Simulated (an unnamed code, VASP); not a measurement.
# MoS2: VASP beside the unnamed code, part 2 of 3

Aim: how closely do two programs agree when they are given the same cell, functional and k mesh? The cell is taken from a series of runs on this material, whose earlier steps may have relaxed, scaled, displaced or heated it; both programs get it as it stands.

VASP 6.6.1 and the unnamed code.

So far: Set-up; VASP: zone-centre phonons, PBEsol, pair 1.

**3. The unnamed code: zone-centre phonons, PBEsol, pair 1**

Level of this step: the unnamed code beside VASP: Kohn-Sham DFT, plane waves, PBEsol (unnamed code).

The unnamed code runs on its PAW soft_1 files.

The same cell, functional and mesh now go to the unnamed code, which takes its cutoff from its data sets.

Input file input.yaml:

```yaml
crystal:
  lattice:
    - [3.1720060648, 0.0, 0.0]
    - [-1.5860030324, 2.7470378331, 0.0]
    - [0.0, 0.0, 30.0]
  atoms:
    - { symbol: Mo, position: [0.3333333333, 0.6666666667, 0.3333333333] }
    - { symbol: S, position: [0.6666666667, 0.3333333333, 0.3849222403] }
    - { symbol: S, position: [0.6666666667, 0.3333333333, 0.2817444264] }
  periodic: [true, true, false]
kpoints:
  mp_grid: { grid: [12, 12, 1] }
hamiltonian:
  xc: pbesol
  pseudopotentials: { kind: paw, paw: { folder: soft_1 }, xc_functional: pbe }
scf:
  occupations: { method: fixed }
output:
  eigenvalues: true
phonons:
  method: dfpt
```

Run with:

```bash
dft run input.yaml --threads 4 --pin off --max-ram 16384MiB --backend cpu --events-out ev --progress --plain --runs-dir out
```

Numbers of over 12 decimals in the logs are rounded to 6 here.

The program printed:

```text
Engine: dft, x86_64-unknown-linux-gnu
Pseudopotentials: kind: paw
Pseudopotential: Mo, paw, valence charge 14, recommended cutoff 420 eV (normal), soft_1/Mo.paw
Pseudopotential: S, paw, valence charge 6, recommended cutoff 420 eV (normal), soft_1/S.paw
Functional definition: PBEsol
  exchange = pbesol_x
  correlation = pbesol_c
Crystal: 3 atoms, lattice volume = 261.409 Å³
Basis set: ecut = 420 eV, 5081 PW (Γ), exchange–correlation on 48×48×432 points (8 copies of the dense FFT grid, shifted against one another)
Bands: 17, of which v1, the nominal top of the filled ones, is band 13 counted from 1 (12 counted from 0)
Symmetry: 12 space group operations
k-points: 43 of 144 (irreducible under 2 space group operations, time reversal used)
Non-local potential: Mo, projectors of the file, l = 0: 3, l = 1: 2, l = 2: 2, l = 3: 1
Non-local potential: S, projectors of the file, l = 0: 2, l = 1: 2, l = 2: 1
PAW form: soft (Blöchl's): semilocal exchange-correlation on the pseudo side does not see the compensation charge
PAW frozen core: Mo, regenerated for the run's functional, and the local potential with it (the file was generated under x = pbe(κ = 0.804, μ = 0.219515), c = pbe(β = 0.066725))
PAW frozen core: S, regenerated for the run's functional, and the local potential with it (the file was generated under x = pbe(κ = 0.804, μ = 0.219515), c = pbe(β = 0.066725))
PAW one-centre angular grid: Mo, 590 points (default); XC on 64 Gauss nodes
PAW one-centre angular grid: S, 110 points (default); XC on 64 Gauss nodes
Initial density: superposition of atomic densities (neutral atoms: chi_scale 0, normalization atom)
Initial wavefunctions: pseudopotential atomic-orbital guess
Functional: x = pbesol(κ = 0.804, μ = 0.123457), c = pbesol(β = 0.046)
SCF iter   1: F=—  HF=-6671.633083 eV  |F-HF|=—  |Δ(HF+E_count)|=         —  Δρ=3.95e-2  dr2=6.08e0  ethr=3.10e-3  ⟨swp⟩=7.7  Hψ=5307  notcnv=0  defer=63
preconditioner: auto → none  [insulator: Δε(μ)=1.834 eV  Ē_g=8.955 eV  n_scr=16 (ndim 8)  ℏωp=9.7 eV  f_vac=0.760  ε∞_Penn≈2.2]
SCF iter   2: F=—  HF=-6672.827634 eV  |F-HF|=—  |Δ(HF+E_count)|=    1.19e0  Δρ=5.33e-2  dr2=2.06e1  ethr=3.10e-3  ⟨swp⟩=5.9  Hψ=3029  notcnv=0  defer=73  recentre
SCF iter   3: F=—  HF=-6670.474615 eV  |F-HF|=—  |Δ(HF+E_count)|=    2.35e0  Δρ=1.99e-2  dr2=1.59e0  ethr=3.10e-3  ⟨swp⟩=5.9  Hψ=2712  notcnv=0  defer=75
SCF iter   4: F=—  HF=-6670.171676 eV  |F-HF|=—  |Δ(HF+E_count)|=   3.03e-1  Δρ=5.22e-3  dr2=3.20e-2  ethr=3.10e-3  ⟨swp⟩=4.2  Hψ=2076  notcnv=0  defer=75
SCF iter   5: F=—  HF=-6670.166617 eV  |F-HF|=—  |Δ(HF+E_count)|=   5.06e-3  Δρ=1.30e-3  dr2=7.03e-3  ethr=1.23e-4  ⟨swp⟩=3.7  Hψ=1770  notcnv=0  defer=86
SCF iter   6: F=—  HF=-6670.165183 eV  |F-HF|=—  |Δ(HF+E_count)|=   1.43e-3  Δρ=1.52e-4  dr2=2.81e-5  ethr=2.70e-5  ⟨swp⟩=4.0  Hψ=1665  notcnv=0  defer=86
SCF iter   7: F=—  HF=-6670.165175 eV  |F-HF|=—  |Δ(HF+E_count)|=   8.72e-6  Δρ=3.60e-5  dr2=2.97e-6  ethr=1.08e-7  ⟨swp⟩=4.5  Hψ=2003  notcnv=0  defer=86
SCF iter   8: F=—  HF=-6670.165171 eV  |F-HF|=—  |Δ(HF+E_count)|=   3.58e-6  Δρ=8.73e-6  dr2=2.23e-7  ethr=1.14e-8  ⟨swp⟩=3.0  Hψ=1457  notcnv=0  defer=83
SCF iter   9: F=—  HF=-6670.165171 eV  |F-HF|=—  |Δ(HF+E_count)|=   2.76e-9  Δρ=9.14e-7  dr2=2.32e-9  ethr=8.58e-10  ⟨swp⟩=3.2  Hψ=1316  notcnv=0  defer=83
SCF iter  10: F=—  HF=-6670.165171 eV  |F-HF|=—  |Δ(HF+E_count)|=   1.22e-9  Δρ=1.95e-7  dr2=1.41e-10  ethr=8.92e-12  ⟨swp⟩=4.4  Hψ=2028  notcnv=0  defer=83
SCF iter  11: F=—  HF=-6670.165171 eV  |F-HF|=—  |Δ(HF+E_count)|=  1.25e-10  Δρ=1.92e-7  dr2=4.08e-10  ethr=1.00e-12  ⟨swp⟩=22.7  Hψ=9325  notcnv=0
SCF iter  12: F=-6670.165171 eV  HF=-6670.165171 eV  |F-HF|=4.09e-11  |Δ(HF+E_count)|=  7.19e-11  Δρ=3.51e-8  dr2=3.01e-12  ethr=1.00e-12  ⟨swp⟩=8.8  Hψ=5064  notcnv=0
SCF 1 converged in 12 iterations: F = -6670.165171 eV  dr2 = 3.01e-12
  greatest PAW one-centre occupation: 0.999 electrons in one spin orbital (limit 2), on the Mo atom at site 0 (counted from 0), in its partial waves of l = 0
DFPT response loops at Γ: preconditioner auto → none (the input reference at scf.mixing.eps_inf says where Resta's filter doesn't serve); β = 0.50; Broyden in place of MSR1
SCF converged after 12 iterations
Free energy (F): -6670.165171 eV
Harris-Foulkes:  -6670.165171 eV  (|F-HF|=4.09e-11)
Internal energy: -6670.165171 eV  (E = F + TS)
E sigma→0 (E₀):  -6670.165171 eV
Fermi energy:    -5.957046 eV
--- Per-component energies (eV) ---
  E_band       = -577.243260
  E_kinetic    = 633.819419
  E_local      = -44482.595258  (includes V_loc(G=0)·N_el)
  E_nonlocal   = 219.033128
  E_hartree    = 21808.480967
  E_xc         = -351.498509
  E_vxc        = -384.707356  (∫ρ·V_xc dr)
  E_paw        = -4338.565518  (= ΣΔE_a)
  E_vpaw       = -179.755134  (= ΣTr[D̂ρ^β])
  E_aug_tail   = 0.000042  (compensation charges beyond the density's cutoff)
  E_ewald      = 19840.827359
  E_core_change = 0.333199  (= ΣΔE_core)
  E_smearing   = -0.000000  (= −TS)
  E_closure    = -0.000000  (closes the sum)
  Σ components = -6670.165171   (vs F -6670.165171, Δ=0.00e0)
--- Band table (eV; the first three rows and the last of 43) ---
  k-point 0: bands = [... 9 lower, -7.7327, -7.5347, -7.5347, -5.9570, -3.1829, -3.1829, -2.8800, -2.8800]
  k-point 1: bands = [... 9 lower, -8.2747, -7.7009, -7.1469, -6.0114, -3.3237, -3.1688, -3.0021, -2.9961]
  k-point 2: bands = [... 9 lower, -8.2610, -8.0920, -7.0325, -6.2572, -3.6198, -3.3824, -3.2860, -2.5667]
  k-point 42: bands = [... 9 lower, -9.2435, -8.9546, -7.5760, -6.5368, -3.7742, -3.1255, -2.8457, -1.2927]
--- Phonons (Γ-DFPT): 4 representative perturbations + reference, on 43 of 144 k-points (Σ response iterations 17) ---
  k mesh reduced under 2 symmetry operations, with k and −k counted as one. Each operation leaves every solved perturbation unchanged. A smaller set is not used because it would not reduce the number of displacements times k-points to solve
  ASR residual: 9.728e-5 → 0.000e0 eV/Å²; symmetrization residual: 4.305e-6 eV/Å²
  ASR residual per site (eV/Å²): 9.73e-5 5.21e-5 5.21e-5
  Γ frequencies (cm⁻¹): 0.00 0.00 0.00 283.05 283.05 381.82 381.82 405.25 467.74
  non-analytic LO–TO correction: not included (Born effective charges unavailable; polar crystals: no LO–TO splitting at Γ)
```

Wall time 22 s (4 threads of Intel Xeon Platinum 8488C (Sapphire Rapids), shared host); peak memory 1.1 GiB.

In the SCF lines HF is the Harris–Foulkes energy and dr2 the Hartree energy of the density residual, in eV; the loop may stop once dr2 is under the threshold and the program's other checks hold. Hψ counts applications of the Hamiltonian.

**4. Comparison**

Known differences besides the potentials themselves: fixed occupations in the unnamed code, narrow Gaussian smearing in VASP; the unnamed code cuts the interaction across the vacuum, VASP repeats the sheet with a dipole correction (LDIPOL); the cutoff is 420 eV in the unnamed code and 500 eV in VASP; the unnamed code makes its cores anew for this functional, VASP keeps those of its PBE data sets. Total energies have different zeros and are not compared.

The two programs side by side:

| quantity | unnamed code | VASP | difference |
| --- | --- | --- | --- |
| frequency 1 of the sorted lists (cm⁻¹) | 0.0 | -219.8 | +219.8 |

That frequency is where the two lists differ most. Here are all the zone-centre modes by rising frequency (cm⁻¹; imaginary ones negative). Three are rigid translations and should lie at zero:

| program | modes |
| --- | --- |
| unnamed code | 0.0, 0.0, 0.0, 283.1, 283.1, 381.8, 381.8, 405.2, 467.7 |
| VASP | -219.8, -0.1, -0.1, 282.9, 282.9, 381.5, 381.5, 405.1, 490.2 |

Not compared: the zone-centre modes one by one (VASP has an acoustic mode far from zero). Where the cell holds vacuum, a pressure given here is an average over it and none of the material.

**5. The unnamed code: zone-centre phonons, PBEsol, pair 2**

Second derivatives magnify differences that forces hide, and they need a tight electronic threshold.

The cell is taken from a series of runs on this material, whose earlier steps may have relaxed, scaled, displaced or heated it; both programs get it as it stands.

input.yaml, the sections that differ from step 3:

```yaml
crystal:
  lattice:
    - [3.2034120654, 0.0, 0.0]
    - [-1.6017060327, 2.7198394387, 0.0]
    - [0.0, 0.0, 30.0]
  atoms:
    - { symbol: Mo, position: [0.3325301432, 0.6650602865, 0.3333333333] }
    - { symbol: S, position: [0.6670682617, 0.3341365235, 0.384918961] }
    - { symbol: S, position: [0.6670682617, 0.3341365235, 0.2817477056] }
  periodic: [true, true, false]
# kpoints, hamiltonian, scf, output, phonons: as in step 3
```

The program printed:

```text
zone centre: on kpoints.mp_grid the ground state, and the responses unless they are solved on pairs of k-points, stand on 43 of the mesh's 144 k-points, reduced under 2 symmetry operations, with k and −k counted as one. Each operation leaves every solved displacement unchanged or reverses it
[...]
Crystal: 3 atoms, lattice volume = 261.383 Å³
[...]
k-point 2: bands = [... 9 lower, -8.3571, -8.1830, -7.0033, -6.2320, -3.5548, -3.3811, -3.3795, -2.5976]
  k-point 42: bands = [... 9 lower, -9.2100, -9.0054, -7.5990, -6.4788, -3.8144, -3.2114, -2.8125, -1.2906]
[...]
ASR residual: 3.551e-4 → 0.000e0 eV/Å²; symmetrization residual: 5.351e-6 eV/Å²
  ASR residual per site (eV/Å²): 3.55e-4 6.58e-5 6.58e-5
  Γ frequencies (cm⁻¹): 0.00 0.00 0.00 281.77 284.19 379.27 383.65 405.84 467.72
[...]
[key lines of the parts left out:]
SCF converged after 10 iterations
Free energy (F): -6670.159991 eV
Fermi energy:    -5.957855 eV
```

It took 27 s on 4 threads of Intel Xeon Platinum 8488C (Sapphire Rapids), shared host; peak memory 1.1 GiB.

**6. VASP: zone-centre phonons, PBEsol, pair 2**

The same cell, functional and mesh now go to VASP, with its own data sets.

Input file INCAR:

```
SYSTEM = MoS2
PREC = Accurate
ENCUT = 500
EDIFF = 1E-08
NELM = 120
ISMEAR = 0
SIGMA = 0.01
LREAL = .FALSE.
ALGO = Normal
GGA = PS
NBANDS = 19
LASPH = .TRUE.
LORBIT = 11
LWAVE = .FALSE.
LCHARG = .FALSE.
ISIF = 2
LDIPOL = .TRUE.
IDIPOL = 3
DIPOL = 0.5 0.5 0.333
LVHAR = .TRUE.
IBRION = 8
GGA_COMPAT = .FALSE.
EFERMI = MIDGAP
NELMDL = -8
KPAR = 2
```

Input file POSCAR:

```
MoS2
1.0
    3.2034120654      0.0000000000      0.0000000000
   -1.6017060327      2.7198394387      0.0000000000
    0.0000000000      0.0000000000     30.0000000000
Mo S
1 2
Direct
    0.3325301432      0.6650602865      0.3333333333
    0.6670682617      0.3341365235      0.3849189610
    0.6670682617      0.3341365235      0.2817477056
```

Input file KPOINTS:

```
Automatic mesh
0
Gamma
12 12 1
0 0 0
```

The projector-augmented-wave data sets are Mo_sv and S (PBE family, release 64).

Run with:

```bash
mpirun -np 2 vasp_std
```

The program printed:

```text
[banner, memory and clock lines left out]
running    2 mpi-ranks, on    1 nodes
[...]
[... a notice as in an earlier step ...]

 LDA part: xc-table for (Slater+PW92), standard interpolation
 POSCAR, INCAR and KPOINTS ok, starting setup
[...]
entering main loop
       N       E                     dE             d eps       ncg     rms          rms(c)
DAV:   1     0.148549956133E+03    0.14855E+03   -0.12707E+04  2322   0.997E+02
DAV:   2    -0.115848026049E+02   -0.16013E+03   -0.15634E+03  2290   0.214E+02
DAV:   3    -0.247592884046E+02   -0.13174E+02   -0.13126E+02  2293   0.571E+01
DAV:   4    -0.249091802032E+02   -0.14989E+00   -0.14940E+00  2125   0.692E+00
[...]
DAV:  28    -0.234107663308E+02   -0.66796E-07    0.45827E-10  1281   0.659E-05    0.340E-05
DAV:  29    -0.234107663487E+02   -0.17908E-07    0.66750E-10  1114   0.304E-05    0.152E-05
DAV:  30    -0.234107663523E+02   -0.35329E-08    0.70282E-10  1069   0.187E-05
   1 F= -.23410766E+02 E0= -.23410766E+02  d E =0.000000E+00
[...]
RMM:  12    -0.914080411521E-01   -0.11451E-06    0.35841E-08  3003   0.681E-05    0.427E-06
RMM:  13    -0.914080103444E-01    0.30808E-07    0.14045E-07  3094   0.599E-05    0.125E-06
RMM:  14    -0.914080111160E-01   -0.77166E-09    0.53801E-08  2790   0.560E-05    0.978E-07
 first order change of Fermi-energy   0.12658E-01
 force on displaced ion       2 direction 2 :  -0.000  -9.969  -0.304
 Linear response progress:
  Degree of freedom:   6/  6
       N       E                     dE             d eps       ncg     rms          rms(c)
RMM:   1    -0.209802517574E+00   -0.20980E+00   -0.28682E-01  4248   0.231E+00
RMM:   2    -0.152696007876E+00    0.57107E-01   -0.25344E-02  2779   0.798E-01    0.412E-01
RMM:   3    -0.148235285726E+00    0.44607E-02   -0.19204E-02  2827   0.465E-01    0.316E-01
RMM:   4    -0.146845623691E+00    0.13897E-02   -0.14555E-03  2518   0.173E-01    0.163E-01
[...]
RMM:  25    -0.147547082588E+00   -0.23657E-07   -0.22863E-09  2641   0.620E-05    0.476E-07
RMM:  26    -0.147547099549E+00   -0.16960E-07   -0.72621E-09  2736   0.622E-05    0.127E-07
RMM:  27    -0.147547102189E+00   -0.26400E-08   -0.22627E-08  2344   0.615E-05    0.182E-07
 first order change of Fermi-energy   0.27015E+00
 force on displaced ion       2 direction 3 :   0.000  -0.307 -10.227
 Linear response finished
```

Hardware: 2 MPI ranks of Intel Xeon Platinum 8259CL at 2.50GHz (Skylake/Cascade Lake), shared host.

OUTCAR, selected parts (step 6):

```text
  Total       -1.4251614     -0.3671336     -0.0194451      0.0000000      0.0000000      0.0000000
  in kB       -8.7356916     -2.2503877     -0.1191913      0.0000000      0.0000000      0.0000000
  external PRESSURE =      -3.7017568 kB  Pullay stress =       0.0000000 kB

 POSITION                                       TOTAL-FORCE (eV/Angst)
 -----------------------------------------------------------------------------------
     -0.00000      1.80886     10.00000        -0.000000      0.001110      0.000000
      1.60171      0.90880     11.54757         0.000000     -0.000555      0.001171
      1.60171      0.90880      8.45243         0.000000     -0.000555     -0.001171
 -----------------------------------------------------------------------------------
    total drift:                                0.000000      0.000043      0.000077

[... 2 further parts left out ...]
```

**7. Differences**

The two programs side by side:

| quantity | unnamed code | VASP | difference |
| --- | --- | --- | --- |
| frequency 1 of the sorted lists (cm⁻¹) | 0.0 | -219.9 | +219.9 |

That frequency is where the two lists differ most. Here are all the zone-centre modes by rising frequency (cm⁻¹; imaginary ones negative). Three are rigid translations and should lie at zero:

| program | modes |
| --- | --- |
| unnamed code | 0.0, 0.0, 0.0, 281.8, 284.2, 379.3, 383.6, 405.8, 467.7 |
| VASP | -219.9, -0.1, -0.1, 281.8, 284.0, 379.0, 383.4, 405.7, 490.2 |

Not compared: the zone-centre modes one by one (VASP has an acoustic mode far from zero). Where the cell holds vacuum, a pressure given here is an average over it and none of the material.

**Going back: the dipole correction in a response run**

The input of VASP's phonon run in step 6 combines linear response (IBRION = 8) with the dipole correction (LDIPOL). VASP doesn't warn of that, but in this version the combination can spoil the modes that move atoms along the normal. The modes show it: a free slab can be moved in any direction at no cost, so three of them must be zero, yet only two lie within 10 cm⁻¹ of zero.

The rerun leaves the dipole correction out. Changes to INCAR:

```diff
-LDIPOL = .TRUE.
-IDIPOL = 3
-DIPOL = 0.5 0.5 0.333
-LVHAR = .TRUE.
-KPAR = 2
+KPAR = 8
```

KPAR shares the k points among the ranks. The runs side by side:

| run | LDIPOL |
| --- | --- |
| first run | on |
| rerun | off |
| finite displacements | on |

The modes in cm⁻¹, with imaginary ones negative and each column sorted, so that a row need not be the same vibration throughout:

| no. | first run | rerun | finite displacements | unnamed code, unchanged |
| --- | --- | --- | --- | --- |
| 1 | -219.9 | -0.1 | -0.1 | 0.0 |
| 2 | -0.1 | -0.1 | 0.0 | 0.0 |
| 3 | -0.1 | 0.0 | 0.0 | 0.0 |
| 4 | 281.8 | 281.8 | 281.7 | 281.8 |
| 5 | 284.0 | 283.9 | 283.9 | 284.2 |
| 6 | 379.0 | 379.0 | 379.0 | 379.3 |
| 7 | 383.4 | 383.4 | 383.4 | 383.6 |
| 8 | 405.7 | 405.5 | 405.4 | 405.8 |
| 9 | 490.2 | 467.7 | 467.7 | 467.7 |

Finite displacements (IBRION = 6) are an independent check, and do work with the dipole correction. Row by row, the rerun and that check differ by at most 0.1 cm⁻¹. The first run was on 2 MPI ranks of Intel Xeon Platinum 8259CL at 2.50GHz (Skylake/Cascade Lake), shared host. The new runs used another build of VASP 6.6.1, on 8 MPI ranks of AMD EPYC (Zen 4) in a virtual machine, shared host.

Other runs of this study shared this setting, and were rerun too (modes are numbered from the lowest):

| run | quantity | first | rerun |
| --- | --- | --- | --- |
| PBEsol phonon run, first cell vector 3.172 Å | mode 1 (cm⁻¹) | -219.8 | -0.2 |
|  | mode 9 (cm⁻¹) | 490.2 | 467.7 |
| PBEsol phonon run, first cell vector 3.141 Å | mode 1 (cm⁻¹) | -219.9 | -0.1 |
|  | mode 9 (cm⁻¹) | 490.2 | 467.7 |

Row by row, the first run and the rerun differ most at no. 1 (-219.9 against -0.1 cm⁻¹) and no. 9 (490.2 against 467.7 cm⁻¹). Row by row, the rerun and the unnamed code differ by at most 0.4 cm⁻¹. These values supersede the first ones. Other numbers and conclusions above still rest on the first settings, and may be off too.

(Part 2 of 3 ends here.)

[Lines on the potential files, build, host, timing and source positions are cut from VASP's logs without a mark.]

[Logs are printed without paths, hosts, clocks, repeated set-up lines and the standing remarks that a program may print on its own settings, such as how far it seeks lower states.]

[Hosts, paths, dates, database ids (printed as entryN), source tags and the programs' standing remarks are cut or masked in the printed files.]

[VASP runs that did not converge can be left out without a line of their own.]
